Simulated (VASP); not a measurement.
# G0W0 gap of ZrS2 against strain, part 3 of 5

How does the quasiparticle gap of ZrS2 follow strain, and does the starting functional get the slope right? The cell is of the CdI2 type, one of the forms listed for this formula. The start is a cell from a database of measured crystal structures.

VASP 6.6.1, plane waves and PAW; the level of theory is named at each step.

So far, gap on the k-mesh (eV): step 4 (empty bands) 0.776.

### Step 5. G0W0

This step: G0W0 on PBE; plane waves and PAW (Zr_sv_GW, S_GW) (VASP 6.6.1).

G0W0 keeps orbitals and screening fixed and shifts each of the lowest NBANDSGW levels once.

Input file INCAR:

```
SYSTEM = ZrS2
PREC = Accurate
ENCUT = 370
ISMEAR = 0
SIGMA = 0.01
LREAL = .FALSE.
GGA = PE
NBANDS = 280
LASPH = .TRUE.
ALGO = EVGW0
NELMGW = 1
ENCUTGW = 150
NOMEGA = 48
PRECFOCK = Fast
NBANDSGW = 24
LWAVE = .FALSE.
LCHARG = .FALSE.
```

Input file POSCAR:

```
ZrS2
1.0
    3.6299990406      0.0000000000      0.0000000000
   -1.8149995203      3.1436713848      0.0000000000
    0.0000000000      0.0000000000      5.8500000000
Zr S
1 2
Direct
    0.0000000000      0.0000000000      0.0000000000
    0.6666666667      0.3333333333      0.7494213468
    0.3333333333      0.6666666667      0.2505786532
```

Input file KPOINTS:

```
Automatic mesh
0
Gamma
6 6 4
0 0 0
```

PAW data sets: Zr_sv_GW and S_GW (PBE family, release 64).

Command:

```console
$ mpirun -np 8 vasp_std
```

The log of the run:

```text
[banner, memory and clock lines left out]
running    8 mpi-ranks, on    1 nodes
 distrk:  each k-point on    8 cores,    1 groups
 distr:  one band on    1 cores,    8 groups

 POSCAR found type information on POSCAR ZrS
 POSCAR found :  2 types and       3 ions
 [... a notice as in an earlier step ...]

|                                                                             |
|           W    W    AA    RRRRR   N    N  II  N    N   GGGG   !!!           |
|           W    W   A  A   R    R  NN   N  II  NN   N  G    G  !!!           |
|           W    W  A    A  R    R  N N  N  II  N N  N  G       !!!           |
|           W WW W  AAAAAA  RRRRR   N  N N  II  N  N N  G  GGG   !            |
|           WW  WW  A    A  R   R   N   NN  II  N   NN  G    G                |
|           W    W  A    A  R    R  N    N  II  N    N   GGGG   !!!           |
|                                                                             |
|     The default for ENCUTGWSOFT is different in this version of VASP.       |
|     please manually set ENCUTGWSOFT =150 in the INCAR file.                 |
|                                                                             |

 LDA part: xc-table for (Slater+PW92), standard interpolation
 found WAVECAR, reading the header
 POSCAR, INCAR and KPOINTS ok, starting setup
 FFT: planning ... GRIDC
 FFT: planning ... GRID_SOFT
 FFT: planning ... GRID
 reading WAVECAR
 the WAVECAR file was read successfully
 initial charge from wavefunction
 available memory per node:     23.39 GB, setting MAXMEM to     23952

 The Fermi energy was updated, please check that it is located mid-gap
 values below the HOMO (VB) or above the LUMO (CB) will cause erroneous energies
 E-fermi :   5.2698

 calculate exact exchange contribution
 the WAVEDER file was read successfully
|                                                                             |
|           W    W    AA    RRRRR   N    N  II  N    N   GGGG   !!!           |
|           W    W   A  A   R    R  NN   N  II  NN   N  G    G  !!!           |
|           W    W  A    A  R    R  N N  N  II  N N  N  G       !!!           |
|           W WW W  AAAAAA  RRRRR   N  N N  II  N  N N  G  GGG   !            |
|           WW  WW  A    A  R   R   N   NN  II  N   NN  G    G                |
|           W    W  A    A  R    R  N    N  II  N    N   GGGG   !!!           |
|                                                                             |
|     Automatic setting of frequency mesh for GW failed. Frequency mesh       |
|     properly not suitable for determining QP energies. Consider             |
|     increasing number of kpoints.                                           |
|                                                                             |

energies w=
    0.000    0.000    0.737    0.000    1.471    0.000    2.199    0.000
    2.919    0.000    3.628    0.000    4.326    0.000    5.010    0.000
    5.682    0.000    6.341    0.000    6.989    0.000    7.625    0.000
    8.253    0.000    8.874    0.000    9.489    0.000   10.102    0.000
   10.713    0.000   11.326    0.000   11.944    0.000   12.570    0.000
   13.206    0.000   13.857    0.000   14.526    0.000   15.218    0.000
   15.938    0.000   16.692    0.000   17.487    0.000   18.329    0.000
   19.230    0.000   20.199    0.000   21.253    0.000   22.406    0.000
   23.681    0.000   25.104    0.000   26.710    0.000   28.546    0.000
   30.671    0.000   33.168    0.000   36.153    0.000   39.793    0.000
   44.338    0.000   50.178    0.000   57.958    0.000   68.828    0.000
   85.057    0.000  111.820    0.000  164.074    0.000  310.365    0.000
 responsefunction array rank=     304
 LDA part: xc-table for (Slater+PW92), standard interpolation

 min. memory requirement per mpi rank    412.9 MB, per node   3303.2 MB

 allocating   6 responsefunctions rank=   304
 shmem allocating  48 responsefunctions rank=   304
 response function shared by NCSHMEM nodes    1
 Doing            6  frequencies on each core in blocks of           48
NQ=   1    0.0000    0.0000    0.0000,
|.........|.........|.........|.........|.........|.........|.........|.........
 performed       1248000 updates of chi_q(r,r)
[... 13 lines left out ...]
NQ=   5    0.1667    0.1667    0.0000,
|.........|.........|.........|.........|.........|.........|.........|.........
 performed      10368000 updates of chi_q(r,r)
 total number of BLAS operations       6466.18 Gflops
NQ=   6    0.3333    0.1667    0.0000,
|.........|.........|.........|.........|.........|.........|.........|.........
 performed      13229000 updates of chi_q(r,r)
 total number of BLAS operations       8260.96 Gflops
NQ=   7    0.3333    0.3333    0.0000,
|.........|.........|.........|.........|.........|.........|.........|.........
 performed      14746000 updates of chi_q(r,r)
 total number of BLAS operations       9226.42 Gflops
NQ=   8    0.0000    0.0000    0.2500,
|.........|.........|.........|.........|.........|.........|.........|.........
 performed      16263000 updates of chi_q(r,r)
 total number of BLAS operations      10191.88 Gflops
NQ=   9    0.1667    0.0000    0.2500,
|.........|.........|.........|.........|.........|.........|.........|.........
 performed      18721000 updates of chi_q(r,r)
 total number of BLAS operations      11711.82 Gflops
NQ=  10    0.0000    0.1667    0.2500,
|.........|.........|.........|.........|.........|.........|.........|.........
 performed      21152000 updates of chi_q(r,r)
 total number of BLAS operations      13215.15 Gflops
NQ=  11    0.3333    0.0000    0.2500,
|.........|.........|.........|.........|.........|.........|.........|.........
 performed      23610000 updates of chi_q(r,r)
 total number of BLAS operations      14735.09 Gflops
NQ=  12    0.0000    0.3333    0.2500,
|.........|.........|.........|.........|.........|.........|.........|.........
 performed      26041000 updates of chi_q(r,r)
 total number of BLAS operations      16238.41 Gflops
NQ=  13    0.5000    0.0000    0.2500,
|.........|.........|.........|.........|.........|.........|.........|.........
 performed      28499000 updates of chi_q(r,r)
 total number of BLAS operations      17758.35 Gflops
NQ=  14    0.1667    0.1667    0.2500,
|.........|.........|.........|.........|.........|.........|.........|.........
 performed      31360000 updates of chi_q(r,r)
 total number of BLAS operations      19565.96 Gflops
NQ=  15    0.3333    0.1667    0.2500,
|.........|.........|.........|.........|.........|.........|.........|.........
 performed      34221000 updates of chi_q(r,r)
 total number of BLAS operations      21309.83 Gflops
NQ=  16   -0.1667    0.5000    0.2500,
|.........|.........|.........|.........|.........|.........|.........|.........
 performed      37082000 updates of chi_q(r,r)
 total number of BLAS operations      23053.69 Gflops
NQ=  17    0.3333    0.3333    0.2500,
|.........|.........|.........|.........|.........|.........|.........|.........
 performed      38760000 updates of chi_q(r,r)
 total number of BLAS operations      24099.16 Gflops
NQ=  18    0.0000    0.0000    0.5000,
|.........|.........|.........|.........|.........|.........|.........|.........
 performed      40008000 updates of chi_q(r,r)
 total number of BLAS operations      24998.27 Gflops
NQ=  19    0.1667    0.0000    0.5000,
|.........|.........|.........|.........|.........|.........|.........|.........
 performed      42466000 updates of chi_q(r,r)
 total number of BLAS operations      26606.95 Gflops
NQ=  20    0.3333    0.0000    0.5000,
|.........|.........|.........|.........|.........|.........|.........|.........
 performed      44924000 updates of chi_q(r,r)
 total number of BLAS operations      28083.46 Gflops
NQ=  21    0.5000    0.0000    0.5000,
|.........|.........|.........|.........|.........|.........|.........|.........
 performed      46670000 updates of chi_q(r,r)
 total number of BLAS operations      29178.58 Gflops
NQ=  22    0.1667    0.1667    0.5000,
|.........|.........|.........|.........|.........|.........|.........|.........
 performed      49128000 updates of chi_q(r,r)
 total number of BLAS operations      30742.58 Gflops
NQ=  23    0.3333    0.1667    0.5000,
|.........|.........|.........|.........|.........|.........|.........|.........
 performed      51989000 updates of chi_q(r,r)
 total number of BLAS operations      32511.80 Gflops
NQ=  24    0.3333    0.3333    0.5000,
|.........|.........|.........|.........|.........|.........|.........|.........
 performed      53506000 updates of chi_q(r,r)
 total number of BLAS operations      33319.93 Gflops
 resolving degeneracies of screened two electron integrals

 calculate QP shifts <psi_nk| G(iteration)W_0 |psi_nk>: iteration 1
 entering main loop
```

The job ended after 15 min (8 MPI ranks of Intel Xeon Platinum 8488C (Sapphire Rapids), shared host; peak memory 3.4 GiB; 1.9 h of CPU time).

Parts of OUTCAR (step 5):

```text
   k-points           NKPTS =     24   k-points in BZ     NKDIM =    144   number of bands    NBANDS=    280

   NELECT =      24.0000    total number of electrons

 E-fermi :   5.2698

 QP shifts <psi_nk| G(iteration)W_0 |psi_nk>: iteration 1
 for sc-GW calculations column KS-energies equals QP-energies in previous step
 and V_xc(KS)=  KS-energies - (<T + V_ion + V_H > + <T+V_H+V_ion>^1  + <V_x>^1)
 k-point   1 :       0.0000    0.0000    0.0000
  band No.  KS-energies  QP-energies   sigma(KS)   V_xc(KS)     V^pw_x(r,r')   Z            occupation Imag(sigma)
    ...
      9       2.0768       1.4930     -14.4119     -13.6130     -16.6461       0.7308       2.0000       0.3654
     10       4.7790       4.1778     -14.5221     -13.7204     -15.8926       0.7499       2.0000       0.2005
     11       4.7790       4.1778     -14.5221     -13.7204     -15.8926       0.7499       2.0000       0.2005
     12       4.8818       4.2793     -14.3270     -13.5177     -15.7301       0.7445       2.0000       0.2087
     13       6.4256       6.9963     -13.1735     -13.9351      -8.3810       0.7493       0.0000      -0.2770
     14       6.4256       6.9963     -13.1735     -13.9351      -8.3810       0.7493       0.0000      -0.2770
     15       7.0971       7.6298     -12.8046     -13.5226      -7.8774       0.7419       0.0000      -0.3254
     16       9.6952      10.3108     -13.6035     -14.4241      -9.0292       0.7501       0.0000      -0.3166
    ...

 k-point   2 :       0.1667    0.0000    0.0000
  band No.  KS-energies  QP-energies   sigma(KS)   V_xc(KS)     V^pw_x(r,r')   Z            occupation Imag(sigma)
    ...
      9       2.2323       1.6436     -14.4703     -13.6651     -16.6876       0.7311       2.0000       0.3557
     10       3.2863       2.6565     -13.8536     -13.0054     -15.5623       0.7425       2.0000       0.2715
     11       4.1610       3.5903     -14.2410     -13.4766     -15.5642       0.7468       2.0000       0.2128
     12       4.7640       4.1691     -14.3058     -13.5044     -15.7802       0.7424       2.0000       0.2149
     13       6.4182       6.9139     -12.8461     -13.5061      -8.3143       0.7510       0.0000      -0.2654
     14       7.1434       7.6885     -13.4464     -14.1782      -8.5378       0.7448       0.0000      -0.3153
     15       7.4376       7.9688     -13.0135     -13.7274      -8.0320       0.7440       0.0000      -0.3386
     16       9.4499      10.0170     -12.9872     -13.7330      -8.3817       0.7604       0.0000      -0.2973
    ...

[... 7 parts as in an earlier step ...]

[... 8 further parts left out ...]
```

This step gave:

```yaml
quasiparticle_gap_on_the_mesh: 1.796 eV
smallest_direct_quasiparticle_gap_on_the_mesh: 2.659 eV
gap_of_the_starting_orbitals_on_the_mesh: 0.7759 eV
```

GW takes the gap from 0.776 to 1.796 eV. Spin-orbit coupling is left out. The value holds for 280 bands, ENCUTGW = 150 eV and this mesh, and isn't shown to be converged in them. VASP warns that the automatic setting of its frequency mesh failed and advises more k points, so the value is in doubt.

### Step 6. Ground state of a strained cell, scale 0.98

This step: PBE; plane waves and PAW (Zr_sv_GW, S_GW) (VASP 6.6.1).

The two in-plane lattice vectors are scaled by 0.98, at the same cutoff, mesh and band count, and the chain is run again.

Input file INCAR:

```
SYSTEM = ZrS2
PREC = Accurate
ENCUT = 370
EDIFF = 1E-08
NELM = 100
ISMEAR = 0
SIGMA = 0.01
LREAL = .FALSE.
ALGO = Normal
GGA = PE
NBANDS = 18
LASPH = .TRUE.
LORBIT = 11
LWAVE = .TRUE.
LCHARG = .FALSE.
KPAR = 8
```

Input file POSCAR:

```
ZrS2
1.0
    3.5573990598      0.0000000000      0.0000000000
   -1.7786995299      3.0807979571      0.0000000000
    0.0000000000      0.0000000000      5.8500000000
Zr S
1 2
Direct
    0.0000000000      0.0000000000      0.0000000000
    0.6666666667      0.3333333333      0.7494213468
    0.3333333333      0.6666666667      0.2505786532
```

KPOINTS is that of step 5.

Command:

```console
$ mpirun -np 8 vasp_std
```

The log of the run:

```text
[... set-up lines as in an earlier step ...]
 entering main loop
       N       E                     dE             d eps       ncg     rms          rms(c)
DAV:   1     0.138242848054E+03    0.13824E+03   -0.98881E+03   864   0.951E+02
DAV:   2    -0.152042959605E+02   -0.15345E+03   -0.15023E+03  1312   0.281E+02
DAV:   3    -0.259026421229E+02   -0.10698E+02   -0.10670E+02  1184   0.717E+01
DAV:   4    -0.262005718058E+02   -0.29793E+00   -0.29780E+00  1438   0.137E+01
DAV:   5    -0.262033891382E+02   -0.28173E-02   -0.28170E-02  1240   0.115E+00    0.736E+00
DAV:   6    -0.231205253272E+02    0.30829E+01   -0.98228E+00  1154   0.167E+01    0.277E+00
DAV:   7    -0.230294754643E+02    0.91050E-01   -0.96964E-01  1090   0.606E+00    0.157E+00
DAV:   8    -0.230184350142E+02    0.11040E-01   -0.12969E-01  1290   0.226E+00    0.556E-01
DAV:   9    -0.230205031065E+02   -0.20681E-02   -0.19538E-02  1172   0.942E-01    0.170E-01
DAV:  10    -0.230204549368E+02    0.48170E-04   -0.35858E-03  1398   0.382E-01    0.587E-02
DAV:  11    -0.230204326461E+02    0.22291E-04   -0.54576E-04  1190   0.145E-01    0.182E-02
DAV:  12    -0.230204318592E+02    0.78695E-06   -0.73685E-05  1146   0.511E-02    0.560E-03
DAV:  13    -0.230204333138E+02   -0.14546E-05   -0.50611E-06  1182   0.153E-02    0.280E-03
DAV:  14    -0.230204331942E+02    0.11954E-06   -0.25133E-06  1258   0.997E-03    0.892E-04
DAV:  15    -0.230204332241E+02   -0.29851E-07   -0.36382E-07  1178   0.426E-03    0.306E-04
DAV:  16    -0.230204332535E+02   -0.29451E-07   -0.24801E-08  1098   0.115E-03    0.797E-05
DAV:  17    -0.230204332494E+02    0.41116E-08   -0.24212E-09   596   0.349E-04
   1 F= -.23020433E+02 E0= -.23020433E+02  d E =-.341247E-18
 writing wavefunctions
```

Run time: 7.8 s. Hardware: 8 MPI ranks; peak memory 1.4 GiB.

Parts of OUTCAR (step 6):

```text
   ENCUT  =  370.0 eV  27.19 Ry    5.21 a.u.   5.58  5.58  9.18*2*pi/ulx,y,z

   NELECT =      24.0000    total number of electrons

 E-fermi :   5.3121

 k-point     1 :       0.0000    0.0000    0.0000
  band No.  band energies     occupation
    ...
      8       2.4478      2.00000
      9       2.4478      2.00000
     10       5.2154      2.00000
     11       5.2546      2.00000
     12       5.2546      2.00000
     13       6.8818      0.00000
     14       6.8818      0.00000
     15       7.4568      0.00000
     16      10.2608      0.00000
     17      10.2608      0.00000
    ...

  Total        3.3613563      3.3613563      2.0274733      0.0000000     -0.0000000      0.0000000
  in kB       83.9988726     83.9988726     50.6657000      0.0000000     -0.0000000      0.0000000
  external PRESSURE =      72.8878150 kB  Pullay stress =       0.0000000 kB

 POSITION                                       TOTAL-FORCE (eV/Angst)
 -----------------------------------------------------------------------------------
      0.00000      0.00000      0.00000        -0.000000      0.000000      0.000000
      1.77870      1.02693      4.38411         0.000000      0.000000     -0.413946
     -0.00000      2.05387      1.46589        -0.000000      0.000000      0.413946
 -----------------------------------------------------------------------------------
    total drift:                               -0.000000      0.000000      0.000000

  FREE ENERGIE OF THE ION-ELECTRON SYSTEM (eV)
  ---------------------------------------------------
  free  energy   TOTEN  =       -23.0204332494 eV

  energy  without entropy=      -23.0204332494  energy(sigma->0) =      -23.02043325

[... 3 parts as in an earlier step ...]

[... 13 further parts left out ...]
```

Numbers from this step:

```yaml
free_energy_toten: -23.02 eV
fermi_energy: 5.312 eV
pressure: 7.289 GPa
gap_on_the_k_mesh: 0.6966 eV
least_direct_gap_on_the_k_mesh: 1.523 eV
```

The run ends at a pressure of 7.29 GPa, with forces up to 0.41 eV/Å.

### Step 7. Empty bands, scale 0.98

The empty bands are made again, for the run that follows.

Input file INCAR:

```
SYSTEM = ZrS2
PREC = Accurate
ENCUT = 370
ISMEAR = 0
SIGMA = 0.01
LREAL = .FALSE.
GGA = PE
NBANDS = 280
LASPH = .TRUE.
ALGO = Exact
NELM = 1
LWAVE = .TRUE.
LCHARG = .FALSE.
LOPTICS = .TRUE.
NEDOS = 1000
CSHIFT = 0.1
```

POSCAR is that of step 6.

KPOINTS is that of step 6.

Command:

```console
$ mpirun -np 8 vasp_std
```

The log of the run:

```text
[... set-up lines as in an earlier step ...]
 entering main loop
       N       E                     dE             d eps       ncg     rms          rms(c)
DIA:   1    -0.230204332522E+02   -0.23020E+02    0.00000E+00     0   0.000E+00
   1 F= -.23020433E+02 E0= -.23020433E+02  d E =-.805529E-63
 writing wavefunctions
 optical routines
 imaginary and real dielectric function
 recalculating local potential from charge density
 direction            1
 direction            2
 direction            3
```

Run time: 24 s. Hardware: 8 MPI ranks; peak memory 1.7 GiB; 3.1 min of CPU time.

Parts of OUTCAR (step 7):

```text
  Total        3.3612511      3.3612511      2.0267939      0.0000000      0.0000000      0.0000000
  in kB       83.9962445     83.9962445     50.6487232      0.0000000      0.0000000      0.0000000
  external PRESSURE =      72.8804041 kB  Pullay stress =       0.0000000 kB

 POSITION                                       TOTAL-FORCE (eV/Angst)
 -----------------------------------------------------------------------------------
      0.00000      0.00000      0.00000         0.000000      0.000000      0.000000
      1.77870      1.02693      4.38411        -0.000000     -0.000000     -0.414004
     -0.00000      2.05387      1.46589        -0.000000      0.000000      0.414004
 -----------------------------------------------------------------------------------
    total drift:                               -0.000000      0.000000      0.000000

  FREE ENERGIE OF THE ION-ELECTRON SYSTEM (eV)
  ---------------------------------------------------
  free  energy   TOTEN  =       -23.0204332522 eV

  energy  without entropy=      -23.0204332522  energy(sigma->0) =      -23.02043325

[... 2 parts as in an earlier step ...]

[... 1 further part left out ...]
[key lines of the parts left out:]
E-fermi :   5.3711
```

### Correction: the frequency grid was too coarse

The log of the run of step 5 flags a fault:

```text
|     Automatic setting of frequency mesh for GW failed. Frequency mesh       |
|     properly not suitable for determining QP energies. Consider             |
|     increasing number of kpoints.                                           |
```

NOMEGA = 48 has to cover frequencies up to 310 eV, and near 10 eV its points are 0.61 eV apart. Its first step, 0.74 eV, is too large beside a starting gap of 0.78 eV. The warning suggests more k points, but the grid itself can be refined on the same mesh. Unless CSHIFT is set, fewer frequencies also mean a wider broadening of the response, and a wide broadening shifts the quasiparticle levels.

The cure is more frequencies, with the end of the grid's dense part (OMEGAMAX) set by hand. CSHIFT is fixed as well, or the broadening would change with every grid. After a fresh ground state and empty bands, the GW step runs with these changes:

```diff
-NOMEGA = 48
+NOMEGA = 384
+MAXMEM = 1400
+OMEGAMAX = 30
+CSHIFT = 0.2
```

MAXMEM only caps each rank's memory. All runs of the test:

| run | NOMEGA | OMEGAMAX (eV) | CSHIFT (eV) | spacing near 10 eV (eV) | grid warning | gap (eV) | wall time |
| --- | --- | --- | --- | --- | --- | --- | --- |
| first run | 48 | default | default | 0.61 | yes | 1.796 | 15 min |
| the same again | 48 | default | default | 0.61 | yes | 1.796 | 15 min |
| test | 192 | 30 | 0.4 | 0.30 | no | 1.659 | 8.8 min |
| test | 192 | 30 | 0.2 | 0.30 | no | 1.633 | 8.7 min |
| rerun | 384 | 30 | 0.2 | 0.15 | no | 1.635 | 16 min |

Doubling the grid from 192 to 384 points moves the gap by 2 meV, and the warning is gone. Halving the broadening from 0.4 to 0.2 eV moves it by 27 meV. So the frequency integration is now good to about 0.03 eV. Differences are taken before rounding. The first run was on 8 MPI ranks of Intel Xeon Platinum 8488C (Sapphire Rapids), shared host. The new runs used another build of VASP 6.6.1, on 14 MPI ranks of AMD EPYC (Zen 4) in a virtual machine, shared host.

The quasiparticle gap on this mesh is 1.63 eV, not 1.80 eV: the first grid put it 0.16 eV (10 %) too high. The GW correction to the starting gap is +0.86 eV in place of +1.02 eV. The smallest direct gap goes from 2.66 to 2.48 eV. Any other number above that rests on the quasiparticle levels is still that of the coarse grid. Convergence in the bands, the response cutoff and the k mesh is a separate matter, which this test doesn't settle.

(Continued in part 4 of 5.)

[Lines on the potential files, build, host, timing and source positions are cut from VASP's logs without a mark.]

[Logs are printed without paths, hosts, clocks, repeated set-up lines and the standing remarks that a program may print on its own settings, such as how far it seeks lower states.]

[Hosts, paths, dates, database ids (printed as entryN), source tags and the programs' standing remarks are cut or masked in the printed files.]

[Pressures printed for these runs are not shown converged in the cutoff: they can be off by several GPa and have the wrong sign.]

[In band tables of VASP the shares of atoms and orbitals are scaled to a sum of 1 inside the atoms' spheres.]
